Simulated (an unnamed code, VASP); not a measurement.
# ZrS2: VASP beside the unnamed code, part 2 of 2

Wanted: the spread between two codes on one cell, functional and k mesh. Of the first pair: The structure shown is the start of the unnamed-code relaxation below; VASP solves that cell, so the two are compared at the walk's first step.

VASP 6.6.1 and the unnamed code.

So far: Starting point; the unnamed code: relaxation, PBE; VASP: single point, PBE, start cell, pair 1.

## Step 3: VASP: single point, PBE, start cell, pair 1 (continued)

Level of this step: PBE; plane waves and PAW (Zr_sv, S) (VASP).

Numbers of over 12 decimals in the logs are rounded to 6 here.

From OUTCAR (step 3):

```text
ion  position               nearest neighbor table
   1  0.000  0.000  0.317-   3 2.52   2 2.52   3 2.52   2 2.52   3 2.52   2 2.52
   2  0.333  0.667  0.268-   1 2.52   1 2.52   1 2.52
   3  0.667  0.333  0.367-   1 2.52   1 2.52   1 2.52

  LATTYP: Found a hexagonal cell.
 ALAT       =     3.5364920000
 C/A-ratio  =     8.3989416631

 Subroutine GETGRP returns: Found 12 space group operations
 (whereof  6 operations were pure point group operations)

The static configuration has the point symmetry C_3v.
 The point group associated with its full space group is D_3d.

 Found     12 irreducible k-points:

   k-points           NKPTS =     12   k-points in BZ     NKDIM =     12   number of bands    NBANDS=     18

   dimension x,y,z NGX =    24 NGY =   24 NGZ =  196
   dimension x,y,z NGXF=    48 NGYF=   48 NGZF=  392

   ENCUT  =  400.0 eV  29.40 Ry    5.42 a.u.   5.77  5.77 48.44*2*pi/ulx,y,z

   NELECT =      24.0000    total number of electrons

 k-points in reciprocal lattice and weights: Automatic mesh
   0.00000000  0.00000000  0.00000000       0.012
   0.11111111 -0.00000000  0.00000000       0.074
   0.22222222 -0.00000000  0.00000000       0.074
   0.33333333  0.00000000  0.00000000       0.074
   0.44444444 -0.00000000  0.00000000       0.074
   0.11111111  0.11111111  0.00000000       0.074
   0.22222222  0.11111111  0.00000000       0.148
   0.33333333  0.11111111  0.00000000       0.148
   0.44444444  0.11111111  0.00000000       0.074
   0.22222222  0.22222222  0.00000000       0.074
   0.33333333  0.22222222  0.00000000       0.148
   0.33333333  0.33333333  0.00000000       0.025

 dipolmoment           0.000000      0.000000      0.000002 electrons x Angstroem

 average (electrostatic) potential at core
       1 -87.5352       2 -94.4111       3 -94.4111

 E-fermi :  -3.4996

 k-point     1 :       0.0000    0.0000    0.0000
  band No.  band energies     occupation
    ...
      8      -6.6064      2.00000
      9      -6.6064      2.00000
     10      -5.0883      2.00000
     11      -3.8895      1.99918
     12      -3.8895      1.99918
     13      -2.2414      0.00000
     14      -2.2414      0.00000
     15      -1.5216      0.00000
     16       1.3911      0.00000
     17       1.3911      0.00000
    ...

 k-point     2 :       0.1111   -0.0000    0.0000
  band No.  band energies     occupation
    ...
      8      -6.9487      2.00000
      9      -6.5289      2.00000
     10      -4.7635      2.00000
     11      -4.7375      2.00000
     12      -4.2597      2.00000
     13      -2.1987      0.00000
     14      -1.7861      0.00000
     15      -1.3056      0.00000
     16       0.8558      0.00000
     17       1.3282      0.00000
    ...

 k-point     3 :       0.2222   -0.0000    0.0000
  band No.  band energies     occupation
    ...
      8      -7.2494      2.00000
      9      -6.3929      2.00000
     10      -6.1618      2.00000
     11      -4.7353      2.00000
     12      -4.5594      2.00000
     13      -2.5019      0.00000
     14      -1.0868      0.00000
     15      -0.8248      0.00000
     16       0.6838      0.00000
     17       1.3542      0.00000
    ...

  Total        3.7231746      3.7231748      1.5015092      0.0000000      0.0000000     -0.0000000
  in kB       18.5417505     18.5417516      7.4776536      0.0000000      0.0000000     -0.0000000
  external PRESSURE =      14.8537186 kB  Pullay stress =       0.0000000 kB

  energy-cutoff  :      400.00
  volume of cell :      321.72
      direct lattice vectors                 reciprocal lattice vectors
     3.536492000  0.000000000  0.000000000     0.282766086  0.163255071  0.000000000
    -1.768246000  3.062692000  0.000000000     0.000000000  0.326510142  0.000000000
     0.000000000  0.000000000 29.702790000     0.000000000  0.000000000  0.033666871

 POSITION                                       TOTAL-FORCE (eV/Angst)
 -----------------------------------------------------------------------------------
      0.00000      0.00000      9.42375        -0.000000      0.000000     -0.000000
     -0.00000      2.04179      7.94805         0.000000     -0.000000     -0.524994
      1.76825      1.02090     10.89945        -0.000000      0.000000      0.524994
 -----------------------------------------------------------------------------------
    total drift:                               -0.000000     -0.000000      0.000019

  FREE ENERGIE OF THE ION-ELECTRON SYSTEM (eV)
  ---------------------------------------------------
  free  energy   TOTEN  =       -21.2943598727 eV

  energy  without entropy=      -21.2943408026  energy(sigma->0) =      -21.29435034

 vacuum level on the upper side and lower side of the slab         2.275         2.275

 total charge
# of ion       s       p       d       tot
------------------------------------------
    1        2.182   6.039   1.516   9.737
    2        1.348   2.432   0.000   3.780
    3        1.348   2.432   0.000   3.780
--------------------------------------------------
tot          4.878  10.903   1.516  17.296

[... 3 further parts left out ...]
```

The gap is read on the k-mesh alone, so it is an upper bound where the band edges lie off the mesh.

## Step 4: Side by side

Known differences besides the potentials themselves: the unnamed code cuts the interaction across the vacuum, VASP repeats the sheet with a dipole correction (LDIPOL); the cutoff is 420 eV in the unnamed code and 400 eV in VASP. Total energies have different zeros and are not compared.

Forces (eV/Å; atoms numbered as in POSCAR):

| atom | unnamed code x, y, z | VASP x, y, z |
| --- | --- | --- |
| Zr1 | 0.000, 0.000, 0.000 | 0.000, 0.000, 0.000 |
| S2 | 0.000, 0.000, -0.515 | 0.000, 0.000, -0.525 |
| S3 | 0.000, 0.000, 0.515 | 0.000, 0.000, 0.525 |

The forces differ by 4.9 meV/Å r.m.s., which is 2.0 % of the r.m.s. force of 0.247 eV/Å (both taken over all components). Where the cell holds vacuum, a pressure given here is an average over it and none of the material.

## Step 5: unnamed code: relaxation, PBE

This run makes the geometry at which the two programs are then compared.

The structure compared here is the end of the unnamed-code relaxation.

This is the run of step 2 again, met here at its other cell.

## Step 6: VASP: single point, PBE, relaxed cell, pair 2

The same cell, functional, mesh and smearing now go to VASP, with its own data sets.

The input, INCAR:

```
SYSTEM = ZrS2
PREC = Accurate
ENCUT = 400
EDIFF = 1E-06
NELM = 120
ISMEAR = -1
SIGMA = 0.05
LREAL = .FALSE.
ALGO = Normal
GGA = PE
NBANDS = 18
LASPH = .TRUE.
LORBIT = 11
LWAVE = .FALSE.
LCHARG = .FALSE.
ISIF = 2
LDIPOL = .TRUE.
IDIPOL = 3
DIPOL = 0.5 0.5 0.317
LVHAR = .TRUE.
GGA_COMPAT = .FALSE.
EFERMI = MIDGAP
NELMDL = -8
KPAR = 2
```

The input, POSCAR:

```
ZrS2
1.0
    3.6859212723      0.0000000030      0.0000000000
   -1.8429606388      3.1921014567      0.0000000000
    0.0000000000      0.0000000000     29.7027904747
Zr S
1 2
Direct
    0.0000000000      0.0000000000      0.3172681707
    0.3333333333      0.6666666667      0.2685233694
    0.6666666667      0.3333333333      0.3660129721
```

The input, KPOINTS:

```
Automatic mesh
0
Gamma
9 9 1
0 0 0
```

PAW data sets: Zr_sv and S (PBE family, release 64).

Run with:

```bash
mpirun -np 2 vasp_std
```

The log of the run:

```text
[... set-up lines as in an earlier step ...]
 entering main loop
       N       E                     dE             d eps       ncg     rms          rms(c)
DAV:   1     0.129795314379E+03    0.12980E+03   -0.92387E+03   600   0.782E+02
DAV:   2    -0.632297961175E+01   -0.13612E+03   -0.13360E+03   582   0.193E+02
DAV:   3    -0.233575763531E+02   -0.17035E+02   -0.17001E+02   788   0.592E+01
DAV:   4    -0.236283574773E+02   -0.27078E+00   -0.27039E+00   606   0.816E+00
[...]
DAV:  24    -0.214329271359E+02   -0.29966E-05   -0.64946E-08   444   0.737E-04    0.250E-04
DAV:  25    -0.214329286899E+02   -0.15540E-05   -0.35350E-08   404   0.504E-04    0.441E-04
DAV:  26    -0.214329291702E+02   -0.48023E-06   -0.36939E-09   366   0.263E-04
   1 F= -.21432929E+02 E0= -.21432929E+02  d E =-.587803E-06
```

From OUTCAR (step 6):

```text
  Total       -0.0416786     -0.0416786     -0.0188194      0.0000000     -0.0000000      0.0000000
  in kB       -0.1910749     -0.1910749     -0.0862773      0.0000000     -0.0000000      0.0000000
  external PRESSURE =      -0.1561424 kB  Pullay stress =       0.0000000 kB

 POSITION                                       TOTAL-FORCE (eV/Angst)
 -----------------------------------------------------------------------------------
      0.00000      0.00000      9.42375         0.000000      0.000000      0.000000
     -0.00000      2.12807      7.97589         0.000000      0.000000     -0.008684
      1.84296      1.06403     10.87161        -0.000000     -0.000000      0.008684
 -----------------------------------------------------------------------------------
    total drift:                               -0.000000     -0.000000      0.000014

  FREE ENERGIE OF THE ION-ELECTRON SYSTEM (eV)
  ---------------------------------------------------
  free  energy   TOTEN  =       -21.4329291702 eV

  energy  without entropy=      -21.4329285824  energy(sigma->0) =      -21.43292888

[... 1 part as in an earlier step ...]

[... 2 further parts left out ...]
[key lines of the parts left out:]
E-fermi :  -3.7405
```

## Step 7: Comparison

The two programs side by side:

| quantity | unnamed code | VASP | difference |
| --- | --- | --- | --- |
| gap on the k mesh (eV) | 1.224 | 1.221 | +0.003 |

The largest component of a force difference here is 10 meV/Å. A gap on the mesh is an upper bound, since the band edges may lie between its points. Where the cell holds vacuum, a pressure given here is an average over it and none of the material.

## Step 8: Results

```yaml
r_m_s_force_difference_single_point_pbe_start_cell_pair_1: 2.0 % of the r.m.s. force
difference_in_gap_on_the_k_mesh_single_point_pbe_relaxed_cell_pair_2: 0.0032 eV
```

In words: The r.m.s. force difference is 2.0 % of the r.m.s. force (single point, PBE, start cell, pair 1), within the 3 % picked in this series as the mark of a large difference. 1 further pair of this series is not shown here. Such differences can come from data sets, numerical settings and the points named under the comparisons, not from the functional's error against experiment.

[Lines on the potential files, build, host, timing and source positions are cut from VASP's logs without a mark.]

[Logs are printed without paths, hosts, clocks, repeated set-up lines and the standing remarks that a program may print on its own settings, such as how far it seeks lower states.]

[Hosts, paths, dates, database ids (printed as entryN), source tags and the programs' standing remarks are cut or masked in the printed files.]

[VASP runs that did not converge can be left out without a line of their own.]
